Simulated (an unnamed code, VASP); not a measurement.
# Cross-check of Sb between VASP and the unnamed code, part 2 of 2

Aim: how closely do two programs agree when they are given the same cell, functional and k mesh? Of the first pair: The structure shown is the start of the unnamed-code relaxation below; VASP solves that cell, so the two are compared at the walk's first step.

VASP 6.6.1 and the unnamed code.

So far. Step 7 (VASP: single point, PBEsol, relaxed cell, pair 2): The run ends at a pressure of 0.05 GPa, with forces up to 0.12 eV/Å.

**8. Comparison**

What differs besides the data sets and the points named for the pairs above, as far as they apply: the data sets hold 30 valence electrons in the unnamed code (on its default PAW (the set named soft_2) files) and 10 in VASP. Total energies have different zeros and are not compared.

The two programs side by side:

```csv
quantity,unnamed code,VASP,difference
gap on the k mesh (eV),1.149,1.156,-0.006
```

Forces (eV/Å; atoms numbered as in POSCAR):

```csv
atom,"unnamed code x, y, z","VASP x, y, z"
Sb1,"0.000, 0.000, -0.002","0.000, 0.000, 0.118"
Sb2,"0.000, 0.000, 0.002","0.000, 0.000, -0.118"
```

The forces differ by 69 meV/Å r.m.s., where the r.m.s. force is 0.001 eV/Å in the unnamed code and 0.068 eV/Å in VASP: the atoms lie near their places of rest in the unnamed code, so a percentage would say little (all taken over all components). A gap on the mesh is an upper bound, since the band edges may lie between its points. Where the cell holds vacuum, a pressure given here is an average over it and none of the material.

**9. The unnamed code: relaxation, PBEsol**

This run makes the geometry at which the two programs are then compared.

The structure compared here is the end of the unnamed-code relaxation.

The input, input.yaml:

```yaml
crystal:
  lattice:
    - [4.0412897902, 0.0, 0.0]
    - [-2.0206448951, 3.4998596223, 0.0]
    - [0.0, 0.0, 27.08]
  atoms:
    - { symbol: Sb, position: [0.3333333333, 0.6666666667, 0.3994620069] }
    - { symbol: Sb, position: [0.6666666667, 0.3333333333, 0.3390904303] }
  periodic: [true, true, false]
kpoints:
  mp_grid: { grid: [9, 9, 1] }
hamiltonian:
  xc: pbesol
scf:
  occupations: { method: fixed }
output:
  forces: true
  stress: true
  eigenvalues: true
  write_density: true
  write_potential: true
  elf: true
  volumetric_format: npy
relax:
  adjacent_minimum: "off"
  f_tol: 0.001
  max_steps: 60
  cell: { stress_2d_tol: 0.002 }
```

Started as:

```
$ dft run input.yaml --threads 8 --pin off --max-ram 14336MiB --backend cpu --events-out ev --progress --plain --runs-dir out
```

Numbers of over 12 decimals in the logs are rounded to 6 here.

What it wrote:

```text
[...]
Crystal: 2 atoms, lattice volume = 383.018 Å³
Basis set: ecut = 420 eV, 7519 PW (Γ), exchange–correlation on 60×60×384 points (8 copies of the dense FFT grid, shifted against one another)
Bands: 19, of which v1, the nominal top of the filled ones, is band 15 counted from 1 (14 counted from 0)
Symmetry: 12 space group operations
[...]
k-points: 12 of 81
[...]
° read free of the cell's end (the report's vacuum.weakly_bound_levels)
--- Relaxed structure (4 steps of the walk, 4 accepted, 1 SCFs on fresh bases) ---
[...]
cell:  # Å, volume = 383.3453 Å³
    - [4.043016, 0, 0]
    - [-2.021508, 3.501354, 0]
    - [0, 0, 27.08]
  atoms:
    - { symbol: Sb, position: [0.333333, 0.666667, 0.399447] }
    - { symbol: Sb, position: [0.666667, 0.333333, 0.339106] }
[key lines of the parts left out:]
SCF converged after 8 iterations
Free energy (F): -12815.803465 eV
Fermi energy:    -4.770701 eV
P = ½ c Tr σ = 0.0001 N/m
```

The job ended after 6.8 s (8 threads of Intel Xeon Platinum 8488C (Sapphire Rapids), shared host).

**10. VASP: single point, PBEsol, relaxed cell, pair 3**

The same cell, functional and mesh now go to VASP, with its own data sets.

The input, INCAR:

```
SYSTEM = Sb
PREC = Accurate
ENCUT = 400
EDIFF = 1E-06
NELM = 120
ISMEAR = 0
SIGMA = 0.01
LREAL = .FALSE.
ALGO = Normal
GGA = PS
NBANDS = 11
LORBIT = 11
LWAVE = .FALSE.
LCHARG = .FALSE.
ISIF = 2
LDIPOL = .TRUE.
IDIPOL = 3
DIPOL = 0.5 0.5 0.369
LVHAR = .TRUE.
LASPH = .TRUE.
GGA_COMPAT = .FALSE.
EFERMI = MIDGAP
NELMDL = -8
KPAR = 2
```

The input, POSCAR:

```
Sb
1.0
    4.0430158215      0.0000000000      0.0000000000
   -2.0215079107      3.5013544093      0.0000000000
    0.0000000000      0.0000000000     27.0800000000
Sb
2
Direct
    0.3333333333      0.6666666667      0.3994468957
    0.6666666667      0.3333333333      0.3391055415
```

The input, KPOINTS:

```
Automatic mesh
0
Gamma
9 9 1
0 0 0
```

The projector-augmented-wave data sets are Sb (PBE family, release 64).

Started as:

```
$ mpirun -np 2 vasp_std
```

What it wrote:

```text
[... set-up lines as in an earlier step ...]
 entering main loop
       N       E                     dE             d eps       ncg     rms          rms(c)
DAV:   1     0.534865207967E+02    0.53487E+02   -0.22547E+03   264   0.456E+02
DAV:   2    -0.461521552565E+01   -0.58102E+02   -0.52554E+02   432   0.855E+01
DAV:   3    -0.873859999356E+01   -0.41234E+01   -0.41136E+01   378   0.310E+01
DAV:   4    -0.879966232494E+01   -0.61062E-01   -0.61056E-01   350   0.491E+00
[...]
DAV:  19    -0.873179312452E+01   -0.14298E-04   -0.46183E-07   340   0.174E-03    0.274E-04
DAV:  20    -0.873180079391E+01   -0.76694E-05   -0.32234E-07   279   0.126E-03    0.127E-04
DAV:  21    -0.873180152292E+01   -0.72901E-06   -0.55868E-09   263   0.241E-04
   1 F= -.87318015E+01 E0= -.87318015E+01  d E =0.000000E+00
```

OUTCAR, selected parts (step 10):

```text
  Total        0.0839520      0.0839520      0.1900152      0.0000000      0.0000000      0.0000000
  in kB        0.3508743      0.3508743      0.7941613      0.0000000      0.0000000      0.0000000
  external PRESSURE =       0.4986366 kB  Pullay stress =       0.0000000 kB

 POSITION                                       TOTAL-FORCE (eV/Angst)
 -----------------------------------------------------------------------------------
     -0.00000      2.33424     10.81702        -0.000000      0.000000      0.119708
      2.02151      1.16712      9.18298         0.000000      0.000000     -0.119708
 -----------------------------------------------------------------------------------
    total drift:                                0.000000     -0.000000      0.000040

  FREE ENERGIE OF THE ION-ELECTRON SYSTEM (eV)
  ---------------------------------------------------
  free  energy   TOTEN  =        -8.7318015229 eV

  energy  without entropy=       -8.7318015229  energy(sigma->0) =       -8.73180152

[... 1 part as in an earlier step ...]

[... 2 further parts left out ...]
[key lines of the parts left out:]
E-fermi :  -2.4421
```

The run ends at a pressure of 0.05 GPa, with forces up to 0.12 eV/Å.

**11. Side by side**

What differs besides the data sets and the points named for the pairs above, as far as they apply: fixed occupations in the unnamed code, narrow Gaussian smearing in VASP; the data sets hold 30 valence electrons in the unnamed code (on its default PAW (the set named soft_2) files) and 10 in VASP; the cutoff is 420 eV in the unnamed code and 400 eV in VASP. Total energies have different zeros and are not compared.

Both answers:

```csv
quantity,unnamed code,VASP,difference
gap on the k mesh (eV),1.155,1.161,-0.006
```

Forces (eV/Å; atoms numbered as in POSCAR):

```csv
atom,"unnamed code x, y, z","VASP x, y, z"
Sb1,"0.000, 0.000, 0.000","0.000, 0.000, 0.120"
Sb2,"0.000, 0.000, 0.000","0.000, 0.000, -0.120"
```

The forces differ by 69 meV/Å r.m.s., where the r.m.s. force is 0.000 eV/Å in the unnamed code and 0.069 eV/Å in VASP: the atoms lie near their places of rest in the unnamed code, so a percentage would say little (all taken over all components). A gap on the mesh is an upper bound, since the band edges may lie between its points. Where the cell holds vacuum, a pressure given here is an average over it and none of the material.

**12. Outcome**

* r.m.s. force difference (single point, PBEsol, start cell, pair 1): 59 meV/Å
* r.m.s. force difference (single point, PBEsol, relaxed cell, pair 2): 69 meV/Å
* r.m.s. force difference (single point, PBEsol, relaxed cell, pair 3): 69 meV/Å

The r.m.s. force difference is 69 meV/Å (single point, PBEsol, relaxed cell, pair 2), beyond the 12 meV/Å picked in this series as the mark of a large difference. The data sets hold unlike numbers of valence electrons (30 in the unnamed code and 10 in VASP), so part of the differences may come from the potentials. Single point, PBEsol, start cell, pair 1, VASP with the data sets Sb_d_GW: r.m.s. force difference goes from 59 to 0.36 meV/Å. What causes the difference of the single point, PBEsol, relaxed cell, pair 2 pair stays open here. What causes the difference of the single point, PBEsol, relaxed cell, pair 3 pair stays open here. 1 further pair of this series is not shown here. Such differences can come from data sets, numerical settings and the points named under the comparisons, not from the functional's error against experiment.

[Lines on the potential files, build, host, timing and source positions are cut from VASP's logs without a mark.]

[Logs are printed without paths, hosts, clocks, repeated set-up lines and the standing remarks that a program may print on its own settings, such as how far it seeks lower states.]

[Hosts, paths, dates, database ids (printed as entryN), source tags and the programs' standing remarks are cut or masked in the printed files.]

[VASP runs that did not converge can be left out without a line of their own.]
